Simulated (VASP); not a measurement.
Crystal: MgO.

```xyz
2
Lattice="3.0262 0.0000 0.0000 -1.5131 2.6207 0.0000 0.0000 0.0000 2.7199" Properties=species:S:1:pos:R:3 pbc="T T T"
Mg    0.0000    0.0000    0.0000
O     0.0000    1.7472    1.3599
```

This cell differs from its parent crystal: strain +0.030 along x and y, +0.015 along z.

Base run:

* Program: VASP 6.6.1
* Functional: LDA
* Potentials or basis: VASP PAW LDA potentials, release 64 (Mg, O)
* Cutoff: 520 eV
* k mesh: 9 × 9 × 8
* Occupations: gaussian, width 0.05 eV
* Spin: no spin polarisation

Its results: band gap on the k mesh 2.34 eV, indirect (least direct gap 2.71 eV); pressure -18.1 GPa.

Question: The run is repeated on the same cell with these changes: potentials or basis from VASP PAW LDA potentials, release 64 (Mg, O) to VASP PAW LDA potentials, release 64 (Mg_sv, O); cutoff from 520 eV to 600 eV; further incar settings from ALGO = Normal; EDIFF = 1e-06; NBANDS = 11 to ALGO = Normal; EDIFF = 1e-06; NBANDS = 15; valence electrons from 8 to 16. What comes out?

Answer: Band gap on the k mesh 2.37 eV, indirect (least direct gap 2.73 eV); pressure -16.6 GPa.

Caveats: the cutoff is under 1.25 times the usual one of these potentials, so pressure, stress and relaxed cells hold a basis-set (Pulay) error (some runs).

A k mesh can miss the band edges.

A closer look at the VASP input:

There is a fault in the input of one of the VASP runs behind these results (MgO, LDA, 9×9×8 mesh, Mg_sv). ENCUT = 600 eV leaves little margin over the default cutoff (ENMAX) of the Mg_sv potential. An incomplete basis shows most in the stress, where it acts as a false pressure (Pulay stress), and so also in a relaxed cell. The usual choice for stresses is about 1.3 times the largest ENMAX.

So the calculation was run again with this line in the INCAR, and nothing else changed:

```
ENCUT = 650
```

|  | first run | second run |
| --- | --- | --- |
| pressure (GPa) | -16.62 | -16.93 |
| gap on the k mesh (eV) | 2.37 | 2.37 |

With the change the pressure falls by 0.31 GPa. As far as this setting goes, the second run's values are the better ones. The other settings and the input cell are as before, and weren't tested.

Both runs used VASP 6.6.1, the later one in a build with local bug fixes that don't change this comparison. The second took 13 s on one core of an Intel Xeon Platinum 8259CL, on a shared host.

Launch command of the runs: `mpirun -np 1 vasp_std > vasp.out`
